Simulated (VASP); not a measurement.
The system is MgO.

```
Mg O
1.0
     0.00000    2.02858    2.02858
     2.02858    0.00000    2.02858
     2.02858    2.02858    0.00000
Mg O
1 1
Direct
  0.00000 0.00000 0.00000
  0.50000 0.50000 0.50000
```

Base run:

```yaml
Program: VASP 6.6.1
Functional: LDA
Potentials_or_basis: VASP PAW LDA potentials, release 64 (Mg_sv, O)
Cutoff: 600 eV
k_mesh: 10 × 10 × 10
Occupations: gaussian, width 0.01 eV
Spin: no spin polarisation
```

Its results: band gap on the k mesh 5.85 eV, direct; pressure 15.7 GPa.

Task: The run is repeated on the same cell with these changes: potentials or basis from VASP PAW LDA potentials, release 64 (Mg_sv, O) to VASP PAW LDA potentials, release 64 (Mg, O); cutoff from 600 eV to 520 eV; further incar settings from ALGO = Normal; EDIFF = 1e-06; NBANDS = 15 to ALGO = Normal; EDIFF = 1e-07; NBANDS = 11; valence electrons from 16 to 8. What comes out?

Result: Band gap on the k mesh 5.83 eV, direct; pressure 13.3 GPa.

Caveats: the cutoff is under 1.25 times the usual one of these potentials, so pressure, stress and relaxed cells hold a basis-set (Pulay) error (some runs).


A closer look at the VASP input:

There is a fault in the input of one of the VASP runs behind these results (MgO, LDA, 10×10×10 mesh, Mg_sv). ENCUT = 600 eV leaves little margin over the default cutoff (ENMAX) of the Mg_sv potential. An incomplete basis shows most in the stress, where it acts as a false pressure (Pulay stress), and so also in a relaxed cell. The usual choice for stresses is about 1.3 times the largest ENMAX.

So the calculation was run again with this line in the INCAR, all else as before:

```
ENCUT = 650
```

|  | first run | second run |
| --- | --- | --- |
| pressure (GPa) | 15.68 | 15.25 |
| gap on the k mesh (eV) | 5.85 | 5.85 |

With the change the pressure falls by 0.43 GPa. As far as this setting goes, the second run's values are the better ones. The other settings and the input cell are as before, and weren't tested.

Both runs used VASP 6.6.1, the later one in a build with local bug fixes that don't change this comparison. The second took 5.8 s on one core of an Intel Xeon 6975P-C, on a shared host.

The runs were launched with `mpirun -np 1 vasp_std > vasp.out`.
